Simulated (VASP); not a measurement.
# Eu3Mg (Pm-3m) in VASP: a series of runs

Eu3Mg is run at these levels: LDA, PBEsol, BLYP; tasks: single point.

All numbers are computed with VASP 6.6.1; they aren't measurements. Logs are shortened: lines on timing, memory, paths and dates and some standing lists are left out, and cuts for length are marked.

## 1. The cell of the first run

Symmetry: Pm-3m, No. 221, cubic system. Conventional cell: a = 5.299 Å, b = 5.299 Å, c = 5.299 Å, α = 90.00°, β = 90.00°, γ = 90.00°. Within 4.9 Å of Eu (site symmetry 4/mmm) lie 8 Eu at 3.75 Å and 4 Mg at 3.75 Å. Mg (site symmetry m-3m) has 12 Eu at 3.75 Å within 4.9 Å.

## 2. Single point, LDA, collinear spin, ferromagnetic start

File INCAR:

```
SYSTEM = Eu3Mg
  ALGO = Normal
  EDIFF = 1E-6
  ENCUT = 520
  GGA = CA
  ISIF = 2
  ISMEAR = -1
  ISPIN = 2
  LASPH = .True.
  LCHARG = .False.
  LMAXMIX = 6
  LORBIT = 11
  LREAL = .False.
  LWAVE = .False.
  MAGMOM = 7 7 7 0
  NBANDS = 38
  NELM = 150
  PREC = Accurate
  SIGMA = 0.1
```

File KPOINTS:

```
k-points
0
Gamma
  4 4 4
  0 0 0
```

File POSCAR:

```
Eu3Mg
1.0
    5.2990734000      0.0000000000      0.0000000000
    0.0000000000      5.2990734000      0.0000000000
    0.0000000000      0.0000000000      5.2990734000
Eu Mg
3 1
Direct
    0.5000000000      0.5000000000      0.0000000000
    0.5000000000      0.0000000000      0.5000000000
    0.0000000000      0.5000000000      0.5000000000
    0.0000000000      0.0000000000      0.0000000000
```

Potentials or basis: VASP PAW PBE potentials, release 64 (Eu, Mg).

Started as:

```
> cat potpaw_PBE.64/Eu/POTCAR potpaw_PBE.64/Mg/POTCAR > POTCAR
> mpirun -np 1 vasp_std > vasp.out
```

OUTCAR:

```text
SYSTEM = Eu3Mg
   EDIFF = 1E-6
   ENCUT = 520
   GGA = CA
   ISIF = 2
   ISMEAR = -1
   ISPIN = 2
   LASPH = .True.
   LORBIT = 11
   LREAL = .False.
   NELM = 150
   PREC = Accurate

 ion  position               nearest neighbor table
   1  0.500  0.500  0.000-
   2  0.500  0.000  0.500-
   3  0.000  0.500  0.500-
   4  0.000  0.000  0.000-

  LATTYP: Found a simple cubic cell.
 ALAT       =     5.2990734000

  Lattice vectors:

 A1 = (   5.2990734000,   0.0000000000,   0.0000000000)
 A2 = (   0.0000000000,   5.2990734000,   0.0000000000)
 A3 = (   0.0000000000,   0.0000000000,   5.2990734000)

Analysis of symmetry for initial positions (statically):
=====================================================================
 Subroutine PRICEL returns:
 Original cell was already a primitive cell.

 Routine SETGRP: Setting up the symmetry group for a
 simple cubic supercell.

 Subroutine GETGRP returns: Found 48 space group operations
 (whereof 48 operations were pure point group operations)
 out of a pool of 48 trial point group operations.

The static configuration has the point symmetry O_h .

Analysis of symmetry for dynamics (positions and initial velocities):
=====================================================================
 Subroutine PRICEL returns:
 Original cell was already a primitive cell.

 Routine SETGRP: Setting up the symmetry group for a
 simple cubic supercell.

 Subroutine GETGRP returns: Found 48 space group operations
 (whereof 48 operations were pure point group operations)
 out of a pool of 48 trial point group operations.

The dynamic configuration has the point symmetry O_h .

Analysis of structural, dynamic, and magnetic symmetry:
=====================================================================
 Subroutine PRICEL returns:
 Original cell was already a primitive cell.

 Routine SETGRP: Setting up the symmetry group for a
 simple cubic supercell.

 Subroutine GETGRP returns: Found 48 space group operations
 (whereof 48 operations were pure point group operations)
 out of a pool of 48 trial point group operations.

The overall configuration has the point symmetry O_h .

 Subroutine INISYM returns: Found 48 space group operations
 (whereof 48 operations are pure point group operations),
 and found     1 'primitive' translations

----------------------------------------------------------------------------------------

                                     Primitive cell

  volume of cell :     148.7989

  direct lattice vectors                    reciprocal lattice vectors
     5.299073400  0.000000000  0.000000000     0.188712238  0.000000000  0.000000000
     0.000000000  5.299073400  0.000000000     0.000000000  0.188712238  0.000000000
     0.000000000  0.000000000  5.299073400     0.000000000  0.000000000  0.188712238

  length of vectors
     5.299073400  5.299073400  5.299073400     0.188712238  0.188712238  0.188712238

  position of ions in fractional coordinates (direct lattice)
     0.500000000  0.500000000  0.000000000
     0.500000000  0.000000000  0.500000000
     0.000000000  0.500000000  0.500000000
     0.000000000  0.000000000  0.000000000

  ion indices of the primitive-cell ions
   primitive index   ion index
                 1           1
                 2           2
                 3           3
                 4           4

----------------------------------------------------------------------------------------

 KPOINTS: k-points

Automatic generation of k-mesh.
 Grid dimensions read from file:
 generate k-points for:    4    4    4

 Generating k-lattice:

  Cartesian coordinates                     Fractional coordinates (reciprocal lattice)
     0.047178059  0.000000000  0.000000000     0.250000000  0.000000000  0.000000000
     0.000000000  0.047178059  0.000000000     0.000000000  0.250000000  0.000000000
     0.000000000  0.000000000  0.047178059     0.000000000  0.000000000  0.250000000

  Length of vectors
     0.047178059  0.047178059  0.047178059

  Shift w.r.t. Gamma in fractional coordinates (k-lattice)
     0.000000000  0.000000000  0.000000000

 Subroutine IBZKPT returns following result:
 ===========================================

 Found     10 irreducible k-points:

 Following reciprocal coordinates:
            Coordinates               Weight
  0.000000  0.000000  0.000000      1.000000
  0.250000  0.000000  0.000000      6.000000
  0.500000  0.000000  0.000000      3.000000
  0.250000  0.250000  0.000000     12.000000
  0.500000  0.250000  0.000000     12.000000
  0.500000  0.500000  0.000000      3.000000
  0.250000  0.250000  0.250000      8.000000
  0.500000  0.250000  0.250000     12.000000
  0.500000  0.500000  0.250000      6.000000
  0.500000  0.500000  0.500000      1.000000
   k-points           NKPTS =     10   k-points in BZ     NKDIM =     10   number of bands    NBANDS=     38
   number of dos      NEDOS =    301   number of ions     NIONS =      4
   total plane-waves  NPLWV =  64000
   dimension x,y,z NGX =    40 NGY =   40 NGZ =   40
   dimension x,y,z NGXF=    80 NGYF=   80 NGZF=   80
   ions per type =               3   1
   NGX,Y,Z   is equivalent  to a cutoff of  12.55, 12.55, 12.55 a.u.
   NGXF,Y,Z  is equivalent  to a cutoff of  25.10, 25.10, 25.10 a.u.
 SYSTEM =  Eu3Mg
   PREC   = accura    normal or accurate (medium, high low for compatibility)
   ISTART =      0    job   : 0-new  1-cont  2-samecut
   ICHARG =      2    charge: 1-file 2-atom 10-const
   ISPIN  =      2    spin polarized calculation?
   LNONCOLLINEAR =      F non collinear calculations
   LSORBIT =      F    spin-orbit coupling
   LASPH  =      T    aspherical Exc in radial PAW
   ENCUT  =  520.0 eV  38.22 Ry    6.18 a.u.   9.85  9.85  9.85*2*pi/ulx,y,z
   NELM   =    150;   NELMIN=  2; NELMDL= -5     # of ELM steps
   EDIFF  = 0.1E-05   stopping-criterion for ELM
   LREAL  =      F    real-space projection
   EDIFFG = 0.1E-04   stopping-criterion for IOM
   NSW    =      0    number of steps for IOM
[... 5 lines left out ...]
   TEBEG  =    0.0;   TEEND  =   0.0 temperature during run
   PSTRESS=    0.0 pullay stress
   NELECT =      53.0000    total number of electrons
   NUPDOWN=      -1.0000    fix difference up-down
   EMIN   =  10.00;   EMAX   =-10.00  energy-range for DOS
   EFERMI =   0.00;   METHOD = LEGACY
   ISMEAR =    -1;   SIGMA  =   0.10  broadening in eV -4-tet -1-fermi 0-gaus
   EFERMI_NEDOS =   21; number of points for ismear=-14 and -15
   IALGO  =     38    algorithm
   IMIX   =      4    mixing-type and parameters
     AMIX     =   0.40;   BMIX     =  1.00
     AMIX_MAG =   1.60;   BMIX_MAG =  1.00
  volume/ion in A,a.u.               =      37.20       251.04
  Fermi-wavevector in a.u.,A,eV,Ry     =   1.160469  2.192968 18.322805  1.346688
  Thomas-Fermi vector in A             =   2.297051
   LORBIT       =     11    0 simple, 1 ext, 2 COOP (PROOUT), +10 PAW based schemes
   GGA     = CA    functional components
   LHFCALC =     F    Hartree Fock is set to
   AEXX    =    0.0000 exact exchange contribution
   IVDW    =     0    specifies the selected vdW correction
   LEPSILON=     F    determine dielectric tensor
   LRPA    =     F    only Hartree local field effects (RPA)
 spin polarized calculation
  energy-cutoff  :      520.00
  volume of cell :      148.80
 maximum number of plane-waves:      4032
 NGX is ok and might be reduce to    40
   NGX = 19   NGY = 19   NGZ = 19

 number of electron      52.9999987 magnetization      22.0590087

 Free energy of the ion-electron system (eV)
  ---------------------------------------------------
  ext. energy  EPLUGINS =         0.00000000
  ---------------------------------------------------
  free energy    TOTEN  =       -35.94646120 eV

  energy without entropy =      -35.74769631  energy(sigma->0) =      -35.84707876

 E-fermi :   1.8792     XC(G=0):  -9.0514

 val. band max:        1.8316360141   @ k =   0.5000   0.0000   0.0000
 cond. band min:       1.8843692391   @ k =   0.2500   0.2500   0.0000
 fundamental gap:      0.0527332251
 Fermi energy:         1.8791939564

 spin component 1

 k-point     1 :       0.0000    0.0000    0.0000
  band No.  band energies     occupation
      1     -39.5303      1.00000
      2     -39.4732      1.00000
      3     -39.4732      1.00000
      4     -18.6515      1.00000
      5     -18.6515      1.00000
      6     -18.6515      1.00000
[... 30 lines left out ...]
     37       1.4437      0.98732
     38       1.5985      0.94307
[... 367 lines left out ...]
     37       1.4726      0.98314
     38       2.0908      0.10751
 Fermi energy:         1.8791939564

 spin component 2

 k-point     1 :       0.0000    0.0000    0.0000
  band No.  band energies     occupation
      1     -36.6928      1.00000
      2     -36.6216      1.00000
      3     -36.6216      1.00000
      4     -16.5470      1.00000
      5     -16.5470      1.00000
      6     -16.5470      1.00000
[... 30 lines left out ...]
     37       5.8160      0.00000
     38       5.8222      0.00000
[... 367 lines left out ...]
     37       5.8260      0.00000
     38       5.8525      0.00000

------------------------ aborting loop because EDIFF is reached ----------------------------------------

  FORCE on cell =-STRESS in cart. coord.  units (eV):
  Direction    XX          YY          ZZ          XY          YZ          ZX
  --------------------------------------------------------------------------------------
  -------------------------------------------------------------------------------------
  Total       -2.7912376     -2.7912376     -2.7912376     -0.0000000      0.0000000     -0.0000000
  in kB      -30.0543663    -30.0543663    -30.0543663     -0.0000000      0.0000000     -0.0000000
  external PRESSURE =     -30.0543663 kB  Pullay stress =       0.0000000 kB

 VOLUME and BASIS-vectors are now :
 -----------------------------------------------------------------------------
  energy-cutoff  :      520.00
  volume of cell :      148.80
      direct lattice vectors                 reciprocal lattice vectors
     5.299073400  0.000000000  0.000000000     0.188712238  0.000000000  0.000000000
     0.000000000  5.299073400  0.000000000     0.000000000  0.188712238  0.000000000
     0.000000000  0.000000000  5.299073400     0.000000000  0.000000000  0.188712238

 POSITION                                       TOTAL-FORCE (eV/Angst)
 -----------------------------------------------------------------------------------
      2.64954      2.64954      0.00000         0.000000      0.000000      0.000000
      2.64954      0.00000      2.64954         0.000000      0.000000      0.000000
      0.00000      2.64954      2.64954         0.000000      0.000000      0.000000
      0.00000      0.00000      0.00000         0.000000      0.000000      0.000000
 -----------------------------------------------------------------------------------
    total drift:                               -0.000000     -0.000000     -0.000000

  FREE ENERGIE OF THE ION-ELECTRON SYSTEM (eV)
  ---------------------------------------------------
  free  energy   TOTEN  =       -35.9464612026 eV

  energy  without entropy=      -35.7476963138  energy(sigma->0) =      -35.84707876

 total charge

# of ion       s       p       d       f       tot
--------------------------------------------------
    1        2.078   5.652   0.336   6.615  14.681
    2        2.078   5.652   0.336   6.615  14.681
    3        2.078   5.652   0.336   6.615  14.681
    4        0.235   0.100   0.005   0.000   0.340
--------------------------------------------------
tot          6.469  17.055   1.012  19.846  44.382

 magnetization (x)

# of ion       s       p       d       f       tot
--------------------------------------------------
    1        0.004  -0.072   0.162   6.611   6.704
    2        0.004  -0.072   0.162   6.611   6.704
    3        0.004  -0.072   0.162   6.611   6.704
    4       -0.011   0.017   0.002   0.000   0.008
--------------------------------------------------
tot         -0.001  -0.200   0.486  19.833  20.119
```

Wall time 8.2 min (1 thread of Intel Xeon Platinum 8488C (Sapphire Rapids), shared host); peak memory 0.27 GiB.

What came out:

- Free energy: -35.9465 eV
- Pressure: -3.0 GPa
- Net moment: 22.06 μB per cell
- Site moments: Eu +6.70; Mg +0.01 μB
- Valence electrons inside the program's atomic spheres: Eu 14.68; Mg 0.34

Levels at points of the mesh, in eV from the Fermi level:
Spin up:
```tsv
k point	band 35	band 36	band 37	band 38
(0.00, 0.00, 0.00)	-0.44	-0.44	-0.44	-0.28
(0.50, 0.00, 0.00)	-0.45	-0.44	-0.05	-0.05
(0.50, 0.50, 0.00)	-0.46	-0.43	-0.43	-0.08
(0.50, 0.50, 0.50)	-0.43	-0.43	-0.41	0.21
```
Spin down:
```tsv
k point	band 11	band 12	band 13	band 14	band 15	band 16	band 17	band 18	band 19	band 20
(0.00, 0.00, 0.00)	-17.89	-17.89	-4.28	-1.39	-0.13	-0.13	0.57	0.57	0.57	1.73
(0.50, 0.00, 0.00)	-17.95	-17.95	-2.85	-2.34	-0.21	0.46	0.46	1.01	1.16	1.98
(0.50, 0.50, 0.00)	-17.92	-17.90	-2.16	-1.20	-1.20	-0.16	0.20	1.29	1.29	1.38
(0.50, 0.50, 0.50)	-17.90	-17.90	-2.54	-0.66	-0.66	-0.66	0.56	0.56	0.56	1.86
```

Caveat: the highest band isn't always empty, so the run may have too few bands; the cell stands under tension; the PAW data sets were made with another functional, which shifts forces and pressure a little; spin-orbit coupling is left out, which moves the levels of the heavy elements; semilocal functionals describe open f shells poorly, which spoils levels, moments and volumes.

(Part 1 of 2 ends here.)

A closer look at the VASP input:

There is a warning in the output of the VASP run above:

```
Your highest band is occupied at some k-points! Unless you are
performing a calculation for an insulator or semiconductor, without
unoccupied bands, you have included TOO FEW BANDS!! Please increase
the parameter NBANDS in file INCAR to ensure that the highest band
is unoccupied at all k-points. It is always recommended to include
a few unoccupied bands to accelerate the convergence of
molecular-dynamics runs (even for insulators or semiconductors),
since the presence of unoccupied bands improves wavefunction
prediction and helps to suppress 'band-crossings'.
```

With 38 bands the highest one wasn't always empty. A run without an empty band can't tell whether further states should be occupied, and if they should, its results are off.

The run was repeated with this line in the INCAR, and nothing else changed:

```
NBANDS = 54
```

The warning no longer appears.

|  | first run | second run |
| --- | --- | --- |
| energy per atom, σ → 0 (eV) | -8.9618 | -8.9659 |
| pressure (GPa) | -3.01 | -3.57 |
| size of the cell's net moment (μB) | 22.06 | 22.38 |

With the change the net moment rises by 0.32 μB and the pressure falls by 0.56 GPa. As far as this setting goes, the second run's values are the better ones. The other settings and the input cell are as before, and weren't tested.

Both runs used VASP 6.6.1, the later one in a build with local bug fixes that don't change this comparison. The second took 151 s on one core of an Intel Xeon 6975P-C, on a shared host.
